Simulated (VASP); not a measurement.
Runs of VASP 6.6.1 on PmSe. The structure is cubic, space group F-43m (No. 216). The conventional cell has a = 6.446 Å, b = 6.446 Å, c = 6.446 Å, α = 90.00°, β = 90.00°, γ = 90.00°. Around Pm (site symmetry -43m) lie 4 Se at 2.79 Å. Se (site symmetry -43m) is surrounded by 4 Pm at 2.79 Å. The cell comes from a database or a generator and needn't be the stable form of this composition.

```tsv
spin	U	fixed moment (μB)	gap on the mesh (eV)	pressure (GPa)	moment (μB)
collinear, random start	Pm f U = 4 eV	-	none	1.7	0.93
collinear, ferromagnetic start	Pm f U = 4 eV	0	-	1.2	0.00
off	Pm f U = 4 eV	-	none	-0.3	-
collinear, ferromagnetic start	Pm f U = 6 eV	3	-	0.5	3.00
collinear, random start	Pm f U = 6 eV	-	none	1.6	4.67
collinear, ferromagnetic start	Pm f U = 4 eV	-	none	2.5	(a)
collinear, ferromagnetic start	Pm f U = 6 eV	-	none	1.7	4.67
collinear, zero start	Pm f U = 4 eV	-	none	(b)	4.87
```

Alike in all rows: task single point; level LDA+U; potentials or basis VASP PAW PBE potentials, release 64 (Pm, Se); cell as given; k mesh 5 × 5 × 5; cutoff (eV) 520; smearing gaussian 0.05 eV.

Problem. Estimate the missing entries.

Solution. (a) 4.91; (b) 2.1.

Caveats: the PAW data sets were made with another functional, which shifts forces and pressure a little; the magnetic or orbital state may not be the lowest (some runs); spin-orbit coupling is left out, which moves the levels of the heavy elements (some runs); the total moment is fixed, so each spin has its own Fermi level (some runs); the moment is held away from its start (some runs); U without spin polarisation on a metal has little footing (some runs).

A k mesh can miss the band edges, and the runs leave out spin-orbit coupling on Pm, Se.

A gap of «none» marks a metal or a gap under the smearing width.

Runs at the PBE level aren't shown here.

Cost: 8 timed runs behind this (LDA+U single point; inputs of 2 atoms) took 30 s to 2.8 min of wall time each (median 85 s), on one MPI rank of Intel Xeon Platinum 8375C (Ice Lake). Launch command: `mpirun -np 1 vasp_std > vasp.out`. The hosts were shared, so the times are rough.

Follow-up:

There is a warning in the output of one of the VASP runs behind these results (PmSe, LDA+U, 5×5×5 mesh):

```
Your highest band is occupied at some k-points! Unless you are
performing a calculation for an insulator or semiconductor, without
unoccupied bands, you have included TOO FEW BANDS!! Please increase
the parameter NBANDS in file INCAR to ensure that the highest band
is unoccupied at all k-points. It is always recommended to include
a few unoccupied bands to accelerate the convergence of
molecular-dynamics runs (even for insulators or semiconductors),
since the presence of unoccupied bands improves wavefunction
prediction and helps to suppress 'band-crossings'.
```

With 14 bands the highest one wasn't always empty. A run without an empty band can't tell whether further states should be occupied, and if they should, its results are off.

So the calculation was run again with this line in the INCAR, all else as before:

```
NBANDS = 20
```

The warning no longer appears.

|  | first run | second run |
| --- | --- | --- |
| energy per atom, σ → 0 (eV) | -6.8970 | -6.7669 |
| pressure (GPa) | 2.08 | 2.55 |
| size of the cell's net moment (μB) | 4.87 | 4.91 |

With the change the energy per atom rises by 0.1301 eV and the pressure rises by 0.47 GPa. The second run ends at a higher free energy than the first, so it may have settled in another state. The other settings and the input cell are as before, and weren't tested.

Both runs used VASP 6.6.1, the later one in a build with local bug fixes that don't change this comparison. The second took 48 s on one core of an Intel Xeon 6975P-C, on a shared host.
